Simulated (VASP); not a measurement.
# MgSiN (P4/mmm) in VASP: notebook

The runs below take MgSiN through single point, with PBE.

All numbers are computed with VASP 6.6.1; they aren't measurements. Logs are shortened: lines on timing, memory, paths and dates and some standing lists are left out, and cuts for length are marked.

## (1) The cell of the first run

It takes space group P4/mmm (No. 123, tetragonal). Conventional cell: a = 3.068 Å, b = 3.068 Å, c = 3.821 Å, α = 90.00°, β = 90.00°, γ = 90.00°. Within 2.9 Å of Mg (site symmetry 4/mmm) lie 4 N at 2.17 Å and 8 Si at 2.89 Å. Within 2.5 Å of Si (site symmetry 4/mmm) lie 2 N at 1.91 Å. N (site symmetry 4/mmm) has 2 Si at 1.91 Å and 4 Mg at 2.17 Å within 2.5 Å.

The cell was built from a structure type or drawn by symmetry, and may not be a known phase.

## (2) Single point, PBE

File INCAR:

```
  PREC = Accurate
  ENCUT = 600
  EDIFF = 1E-6
  ISMEAR = 0
  SIGMA = 0.1
  LREAL = False
  LASPH = True
  NELM = 120
  ALGO = Normal
  ISIF = 2
  LWAVE = False
  LCHARG = False
  GGA = PE
  NBANDS = 16
  GGA_COMPAT = False
```

File KPOINTS:

```
regular mesh
0
Gamma
  14 14 14
```

File POSCAR:

```
MgSiN
1.0
    3.0675919683      0.0000000000      0.0000000000
    0.0000000000      3.0675919683      0.0000000000
    0.0000000000      0.0000000000      3.8214969929
Mg Si N
1 1 1
Direct
    0.0000000000      0.0000000000      0.0000000000
    0.5000000000      0.5000000000      0.5000000000
    0.5000000000      0.5000000000      0.0000000000
```

Potentials or basis: VASP PAW PBE potentials, release 64 (Mg_sv, Si, N).

Started as:

```
$ cat potpaw_PBE.64/Mg_sv/POTCAR potpaw_PBE.64/Si/POTCAR potpaw_PBE.64/N/POTCAR > POTCAR
$ mpirun -np 1 vasp_std > vasp.out
```

OUTCAR:

```text
PREC = Accurate
   ENCUT = 600
   EDIFF = 1E-6
   ISMEAR = 0
   LREAL = False
   LASPH = True
   NELM = 120
   ISIF = 2
   GGA = PE

 ion  position               nearest neighbor table
   1  0.000  0.000  0.000-
   2  0.500  0.500  0.500-   3 1.91   3 1.91
   3  0.500  0.500  0.000-   2 1.91   2 1.91

  LATTYP: Found a simple tetragonal cell.
 ALAT       =     3.0675919683
 C/A-ratio  =     1.2457644408

  Lattice vectors:

 A1 = (   3.0675919683,   0.0000000000,   0.0000000000)
 A2 = (   0.0000000000,   3.0675919683,   0.0000000000)
 A3 = (   0.0000000000,   0.0000000000,   3.8214969929)

Analysis of symmetry for initial positions (statically):
=====================================================================
 Subroutine PRICEL returns:
 Original cell was already a primitive cell.

 Routine SETGRP: Setting up the symmetry group for a
 simple tetragonal supercell.

 Subroutine GETGRP returns: Found 16 space group operations
 (whereof 16 operations were pure point group operations)
 out of a pool of 16 trial point group operations.

The static configuration has the point symmetry D_4h.

Analysis of symmetry for dynamics (positions and initial velocities):
=====================================================================
 Subroutine PRICEL returns:
 Original cell was already a primitive cell.

 Routine SETGRP: Setting up the symmetry group for a
 simple tetragonal supercell.

 Subroutine GETGRP returns: Found 16 space group operations
 (whereof 16 operations were pure point group operations)
 out of a pool of 16 trial point group operations.

The dynamic configuration has the point symmetry D_4h.

 Subroutine INISYM returns: Found 16 space group operations
 (whereof 16 operations are pure point group operations),
 and found     1 'primitive' translations

----------------------------------------------------------------------------------------

                                     Primitive cell

  volume of cell :      35.9607

  direct lattice vectors                    reciprocal lattice vectors
     3.067591968  0.000000000  0.000000000     0.325988596  0.000000000  0.000000000
     0.000000000  3.067591968  0.000000000     0.000000000  0.325988596  0.000000000
     0.000000000  0.000000000  3.821496993     0.000000000  0.000000000  0.261677558

  length of vectors
     3.067591968  3.067591968  3.821496993     0.325988596  0.325988596  0.261677558

  position of ions in fractional coordinates (direct lattice)
     0.000000000  0.000000000  0.000000000
     0.500000000  0.500000000  0.500000000
     0.500000000  0.500000000  0.000000000

  ion indices of the primitive-cell ions
   primitive index   ion index
                 1           1
                 2           2
                 3           3

----------------------------------------------------------------------------------------

 KPOINTS: regular mesh

Automatic generation of k-mesh.
 Grid dimensions read from file:
 generate k-points for:   14   14   14

 Generating k-lattice:

  Cartesian coordinates                     Fractional coordinates (reciprocal lattice)
     0.023284900  0.000000000  0.000000000     0.071428571  0.000000000  0.000000000
     0.000000000  0.023284900  0.000000000     0.000000000  0.071428571  0.000000000
     0.000000000  0.000000000  0.018691254     0.000000000  0.000000000  0.071428571

  Length of vectors
     0.023284900  0.023284900  0.018691254

  Shift w.r.t. Gamma in fractional coordinates (k-lattice)
     0.000000000  0.000000000  0.000000000

 Subroutine IBZKPT returns following result:
 ===========================================

 Found    288 irreducible k-points:

 Following reciprocal coordinates:
            Coordinates               Weight
  0.000000  0.000000  0.000000      1.000000
  0.071429  0.000000  0.000000      4.000000
  0.142857  0.000000  0.000000      4.000000
  0.214286  0.000000  0.000000      4.000000
  0.285714  0.000000  0.000000      4.000000
  0.357143  0.000000  0.000000      4.000000
[... 16 lines left out ...]
  0.285714  0.214286  0.000000      8.000000
  0.357143  0.214286  0.000000      8.000000
 [... further k-points ...]
   k-points           NKPTS =    288   k-points in BZ     NKDIM =    288   number of bands    NBANDS=     16
   number of dos      NEDOS =    301   number of ions     NIONS =      3
   total plane-waves  NPLWV =  25088
   dimension x,y,z NGX =    28 NGY =   28 NGZ =   32
   dimension x,y,z NGXF=    56 NGYF=   56 NGZF=   64
   ions per type =               1   1   1
   NGX,Y,Z   is equivalent  to a cutoff of  15.17, 15.17, 13.92 a.u.
   NGXF,Y,Z  is equivalent  to a cutoff of  30.35, 30.35, 27.84 a.u.
 SYSTEM =  unknown system
   PREC   = accura    normal or accurate (medium, high low for compatibility)
   ISTART =      0    job   : 0-new  1-cont  2-samecut
   ICHARG =      2    charge: 1-file 2-atom 10-const
   ISPIN  =      1    spin polarized calculation?
   LNONCOLLINEAR =      F non collinear calculations
   LSORBIT =      F    spin-orbit coupling
   LASPH  =      T    aspherical Exc in radial PAW
   ENCUT  =  600.0 eV  44.10 Ry    6.64 a.u.   6.13  6.13  7.63*2*pi/ulx,y,z
   NELM   =    120;   NELMIN=  2; NELMDL= -5     # of ELM steps
   EDIFF  = 0.1E-05   stopping-criterion for ELM
   LREAL  =      F    real-space projection
   EDIFFG = 0.1E-04   stopping-criterion for IOM
   NSW    =      0    number of steps for IOM
   IBRION =     -1    ionic relax: 0-MD 1-quasi-New 2-CG
   NFREE  =      0    steps in history (QN), initial steepest desc. (CG)
   ISIF   =      2    stress and relaxation
   ISYM   =      2    0-nonsym 1-usesym 2-fastsym
   POTIM  = 0.5000    time-step for ionic-motion
   TEBEG  =    0.0;   TEEND  =   0.0 temperature during run
   PSTRESS=    0.0 pullay stress
   NELECT =      19.0000    total number of electrons
   NUPDOWN=      -1.0000    fix difference up-down
   EMIN   =  10.00;   EMAX   =-10.00  energy-range for DOS
   EFERMI =   0.00;   METHOD = LEGACY
   ISMEAR =     0;   SIGMA  =   0.10  broadening in eV -4-tet -1-fermi 0-gaus
   EFERMI_NEDOS =   21; number of points for ismear=-14 and -15
   IALGO  =     38    algorithm
   IMIX   =      4    mixing-type and parameters
     AMIX     =   0.40;   BMIX     =  1.00
     AMIX_MAG =   1.60;   BMIX_MAG =  1.00
  volume/ion in A,a.u.               =      11.99        80.89
  Fermi-wavevector in a.u.,A,eV,Ry     =   1.323477  2.501009 23.831854  1.751592
  Thomas-Fermi vector in A             =   2.453082
   LORBIT       =      0    0 simple, 1 ext, 2 COOP (PROOUT), +10 PAW based schemes
   GGA     = PE    functional components
   LHFCALC =     F    Hartree Fock is set to
   AEXX    =    0.0000 exact exchange contribution
   IVDW    =     0    specifies the selected vdW correction
   LEPSILON=     F    determine dielectric tensor
   LRPA    =     F    only Hartree local field effects (RPA)
 non-spin polarized calculation
 Gauss-broadening in eV      SIGMA  =   0.10
  energy-cutoff  :      600.00
  volume of cell :       35.96
 maximum number of plane-waves:      1228
 NGX is ok and might be reduce to    28
   NGX = 13   NGY = 13   NGZ = 15

 number of electron      19.0000024 magnetization

 Free energy of the ion-electron system (eV)
  ---------------------------------------------------
  ext. energy  EPLUGINS =         0.00000000
  ---------------------------------------------------
  free energy    TOTEN  =       -16.03967320 eV

  energy without entropy =      -16.03517663  energy(sigma->0) =      -16.03742492

 E-fermi :   7.1756     XC(G=0): -10.9804

 val. band max:        7.1699978425   @ k =   0.5000   0.0000   0.3571
 cond. band min:       7.1789215375   @ k =   0.2857   0.1429   0.2857
 fundamental gap:      0.0089236950
 Fermi energy:         7.1756013888

 k-point     1 :       0.0000    0.0000    0.0000
  band No.  band energies     occupation
      1     -68.4025      2.00000
      2     -35.2279      2.00000
      3     -35.1288      2.00000
      4     -35.1288      2.00000
      5      -9.7179      2.00000
      6      -0.0250      2.00000
[... 8 lines left out ...]
     15      18.2028      0.00000
     16      18.2028      0.00000

 k-point     2 :       0.0714    0.0000    0.0000
  band No.  band energies     occupation
      1     -68.4025      2.00000
      2     -35.2277      2.00000
      3     -35.1305      2.00000
      4     -35.1287      2.00000
      5      -9.6774      2.00000
      6       0.0051      2.00000
[... 8 lines left out ...]
     15      18.0083      0.00000
     16      18.2708      0.00000

 k-point     3 :       0.1429    0.0000    0.0000
  band No.  band energies     occupation
      1     -68.4021      2.00000
      2     -35.2273      2.00000
      3     -35.1350      2.00000
      4     -35.1282      2.00000
      5      -9.5607      2.00000
      6       0.0917      2.00000
[... 8 lines left out ...]
     15      17.6745      0.00000
     16      18.4724      0.00000

 k-point     4 :       0.2143    0.0000    0.0000
  band No.  band energies     occupation
      1     -68.4017      2.00000
      2     -35.2268      2.00000
      3     -35.1417      2.00000
      4     -35.1274      2.00000
      5      -9.3822      2.00000
      6       0.2224      2.00000
[... 8 lines left out ...]
     15      17.4621      0.00000
     16      18.7986      0.00000

 k-point     5 :       0.2857    0.0000    0.0000
  band No.  band energies     occupation
      1     -68.4012      2.00000
      2     -35.2261      2.00000
      3     -35.1489      2.00000
      4     -35.1265      2.00000
      5      -9.1681      2.00000
      6       0.1859      2.00000
[... 8 lines left out ...]
     15      17.3898      0.00000
     16      17.8443      0.00000

 k-point     6 :       0.3571    0.0000    0.0000
  band No.  band energies     occupation
      1     -68.4007      2.00000
      2     -35.2255      2.00000
      3     -35.1554      2.00000
      4     -35.1257      2.00000
      5      -8.9576      2.00000
      6      -0.2308      2.00000
[... 8 lines left out ...]
     15      17.3961      0.00000
     16      17.7194      0.00000

 k-point     7 :       0.4286    0.0000    0.0000
  band No.  band energies     occupation
      1     -68.4005      2.00000
      2     -35.2250      2.00000
      3     -35.1600      2.00000
      4     -35.1252      2.00000
      5      -8.8001      2.00000
      6      -0.5811      2.00000
[... 8 lines left out ...]
     15      17.2089      0.00000
     16      17.4242      0.00000

 k-point     8 :       0.5000    0.0000    0.0000
  band No.  band energies     occupation
      1     -68.4004      2.00000
      2     -35.2249      2.00000
      3     -35.1617      2.00000
      4     -35.1250      2.00000
      5      -8.7411      2.00000
      6      -0.7139      2.00000
[... 8 lines left out ...]
     15      16.9331      0.00000
     16      17.4378      0.00000

 k-point     9 :       0.0714    0.0714    0.0000
  band No.  band energies     occupation
      1     -68.4023      2.00000
      2     -35.2276      2.00000
      3     -35.1304      2.00000
      4     -35.1302      2.00000
      5      -9.6374      2.00000
      6       0.0353      2.00000
[... 8 lines left out ...]
     15      17.5504      0.00000
     16      18.6060      0.00000
[... 172 lines left out ...]
 k-point    19 :       0.3571    0.1429    0.0000
  band No.  band energies     occupation
      1     -68.4005      2.00000
      2     -35.2249      2.00000
      3     -35.1544      2.00000
      4     -35.1316      2.00000
      5      -8.8384      2.00000
      6      -0.0396      2.00000
[... 8 lines left out ...]
     15      15.8323      0.00000
     16      18.9516      0.00000

 k-point    20 :       0.4286    0.1429    0.0000
  band No.  band energies     occupation
      1     -68.4002      2.00000
      2     -35.2246      2.00000
      3     -35.1589      2.00000
      4     -35.1310      2.00000
      5      -8.6900      2.00000
      6      -0.3680      2.00000
[... 8 lines left out ...]
     15      15.9654      0.00000
     16      19.5468      0.00000

 k-point    21 :       0.5000    0.1429    0.0000
  band No.  band energies     occupation
      1     -68.4001      2.00000
      2     -35.2244      2.00000
      3     -35.1606      2.00000
      4     -35.1308      2.00000
      5      -8.6346      2.00000
      6      -0.4934      2.00000
[... 8 lines left out ...]
     15      16.0246      0.00000
     16      19.6060      0.00000

 k-point    22 :       0.2143    0.2143    0.0000
  band No.  band energies     occupation
      1     -68.4009      2.00000
      2     -35.2256      2.00000
      3     -35.1403      2.00000
      4     -35.1393      2.00000
      5      -9.0806      2.00000
      6       0.4658      2.00000
[... 8 lines left out ...]
     15      15.9417      0.00000
     16      16.8728      0.00000

 k-point    23 :       0.2857    0.2143    0.0000
  band No.  band energies     occupation
      1     -68.4005      2.00000
      2     -35.2250      2.00000
      3     -35.1469      2.00000
      4     -35.1387      2.00000
      5      -8.8901      2.00000
      6       0.4866      2.00000
[... 8 lines left out ...]
     15      16.3498      0.00000
     16      18.0873      0.00000

 k-point    24 :       0.3571    0.2143    0.0000
  band No.  band energies     occupation
      1     -68.4001      2.00000
      2     -35.2244      2.00000
      3     -35.1533      2.00000
      4     -35.1378      2.00000
      5      -8.7046      2.00000
      6       0.1776      2.00000
[... 8 lines left out ...]
     15      16.7773      0.00000
     16      19.2844      0.00000

 [... further k-points ...]
[... 5 lines left out ...]
  --------------------------------------------------------------------------------------
  -------------------------------------------------------------------------------------
  Total       -0.0155216     -0.0155216     -0.0291965      0.0000000      0.0000000      0.0000000
  in kB       -0.6915401     -0.6915401     -1.3008067      0.0000000      0.0000000      0.0000000
  external PRESSURE =      -0.8946289 kB  Pullay stress =       0.0000000 kB

 VOLUME and BASIS-vectors are now :
 -----------------------------------------------------------------------------
  energy-cutoff  :      600.00
  volume of cell :       35.96
      direct lattice vectors                 reciprocal lattice vectors
     3.067591968  0.000000000  0.000000000     0.325988596  0.000000000  0.000000000
     0.000000000  3.067591968  0.000000000     0.000000000  0.325988596  0.000000000
     0.000000000  0.000000000  3.821496993     0.000000000  0.000000000  0.261677558

 POSITION                                       TOTAL-FORCE (eV/Angst)
 -----------------------------------------------------------------------------------
      0.00000      0.00000      0.00000         0.000000      0.000000      0.000000
      1.53380      1.53380      1.91075         0.000000      0.000000      0.000000
      1.53380      1.53380      0.00000         0.000000      0.000000      0.000000
 -----------------------------------------------------------------------------------
    total drift:                               -0.000000      0.000000     -0.000000

  FREE ENERGIE OF THE ION-ELECTRON SYSTEM (eV)
  ---------------------------------------------------
  free  energy   TOTEN  =       -16.0396732009 eV

  energy  without entropy=      -16.0351766345  energy(sigma->0) =      -16.03742492
```

It took 74 s on 1 thread of Intel Xeon 6975P-C (Granite Rapids), shared host; peak memory 0.33 GiB.

What came out:

* Free energy: -16.0397 eV
* Pressure: -0.1 GPa
* Band gap on the k mesh: zero (an odd number of electrons rules out a gap without spin polarisation)

Caveat: the cutoff is under 1.25 times the usual one of these potentials, so pressure, stress and relaxed cells hold a basis-set (Pulay) error.

## (3) Single point, PBE

INCAR: that of step 2 with these lines changed.

```diff
@@ -1,3 +1,3 @@
   PREC = Accurate
-  ENCUT = 600
+  ENCUT = 750
   EDIFF = 1E-6
```

KPOINTS is that of step 2.

POSCAR is that of step 2.

Potentials or basis: VASP PAW PBE potentials, release 64 (Mg_sv, Si, N).

Started as:

```
$ cat potpaw_PBE.64/Mg_sv/POTCAR potpaw_PBE.64/Si/POTCAR potpaw_PBE.64/N/POTCAR > POTCAR
$ mpirun -np 1 vasp_std > vasp.out
```

Wall time 98 s (1 thread of Intel Xeon 6975P-C (Granite Rapids), shared host); peak memory 0.4 GiB.

It converged, with:

| Item | Value |
| --- | --- |
| Free energy | -16.0285 eV |
| Pressure | -0.3 GPa |
| Band gap on the k mesh | zero (an odd number of electrons rules out a gap without spin polarisation) |

Levels at points of the mesh, in eV from the Fermi level:
```csv
k point,band 5,band 6,band 7,band 8,band 9,band 10,band 11,band 12,band 13,band 14
"(0.00, 0.00, 0.00)",-16.89,-7.20,-6.77,-3.00,-3.00,4.23,4.32,5.61,5.61,6.82
"(0.50, 0.00, 0.00)",-15.92,-7.89,-6.51,-4.07,-2.70,-0.71,3.53,6.66,7.13,8.61
"(0.50, 0.50, 0.00)",-15.28,-6.40,-6.40,-5.86,-1.09,-0.18,1.02,1.02,5.53,5.53
"(0.00, 0.00, 0.50)",-16.20,-11.34,-2.59,-2.59,-0.91,2.34,3.36,3.36,6.28,7.28
"(0.50, 0.00, 0.50)",-15.40,-9.62,-6.31,-4.73,-2.42,0.98,5.17,5.64,7.13,9.14
"(0.50, 0.50, 0.50)",-14.89,-8.13,-5.30,-5.30,-2.56,-2.56,1.15,3.87,4.47,8.56
```

## (4) Single point, PBE

File INCAR:

```
PREC = Accurate ; ENCUT = 750
EDIFF = 1E-6 ; ISMEAR = 0
SIGMA = 0.1 ; LREAL = F
LASPH = T ; NELM = 120
ALGO = Normal ; ISIF = 2
LWAVE = F ; LCHARG = F
GGA = PE ; NBANDS = 16
GGA_COMPAT = F
```

File KPOINTS:

```
regular mesh
0
Gamma
  16 16 12
```

File POSCAR:

```
MgSiN
1.0
    3.0669793163      0.0000000000      0.0000000000
    0.0000000000      3.0669793163      0.0000000000
    0.0000000000      0.0000000000      3.8247606258
Mg Si N
1 1 1
Direct
    0.0000000000      0.0000000000      0.0000000000
    0.5000000000      0.5000000000      0.5000000000
    0.5000000000      0.5000000000      0.0000000000
```

Started as:

```
$ cat potpaw_PBE.64/Mg_sv/POTCAR potpaw_PBE.64/Si/POTCAR potpaw_PBE.64/N/POTCAR > POTCAR
$ mpirun -np 1 vasp_std > vasp.out
```

Wall time 2.3 min (1 thread of Intel Xeon Platinum 8488C (Sapphire Rapids), shared host); peak memory 0.42 GiB.

It converged, with:

- Free energy: -16.0285 eV
- Pressure: -0.3 GPa
- Band gap on the k mesh: zero (an odd number of electrons rules out a gap without spin polarisation)

Levels at points of the mesh, in eV from the Fermi level:
```tsv
k point	band 7	band 8	band 9	band 10	band 11	band 12
(0.00, 0.00, 0.00)	-6.73	-2.94	-2.94	4.28	4.37	5.65
(0.50, 0.00, 0.00)	-6.45	-4.04	-2.64	-0.67	3.57	6.71
(0.50, 0.50, 0.00)	-6.35	-5.79	-1.06	-0.13	1.06	1.06
(0.00, 0.00, 0.50)	-2.53	-2.53	-0.86	2.38	3.41	3.41
(0.50, 0.00, 0.50)	-6.26	-4.69	-2.36	1.02	5.22	5.68
(0.50, 0.50, 0.50)	-5.24	-5.24	-2.52	-2.52	1.20	3.91
```

(Continued in part 2 of 2.)

The «fundamental gap» in VASP's log is the distance between the sampled levels on either side of the Fermi energy, which even a metal has on a finite mesh.

Refining the calculation:

A setting needs another look in one of the VASP runs behind these results (MgSiN, PBE, 14×14×14 mesh, Mg_sv). ENCUT = 600 eV leaves little margin over the default cutoff (ENMAX) of the Mg_sv potential. An incomplete basis shows most in the stress, where it acts as a false pressure (Pulay stress), and so also in a relaxed cell. The usual choice for stresses is about 1.3 times the largest ENMAX.

The run was repeated with this line in the INCAR, and nothing else changed:

```
ENCUT = 650
```

|  | first run | second run |
| --- | --- | --- |
| pressure (GPa) | -0.09 | -0.26 |

Here the changes are small in absolute terms, which could only be known by checking.

Both runs used VASP 6.6.1, the later one in a build with local bug fixes that don't change this comparison. The second took 83 s on one core of an Intel Xeon 6975P-C, on a shared host.
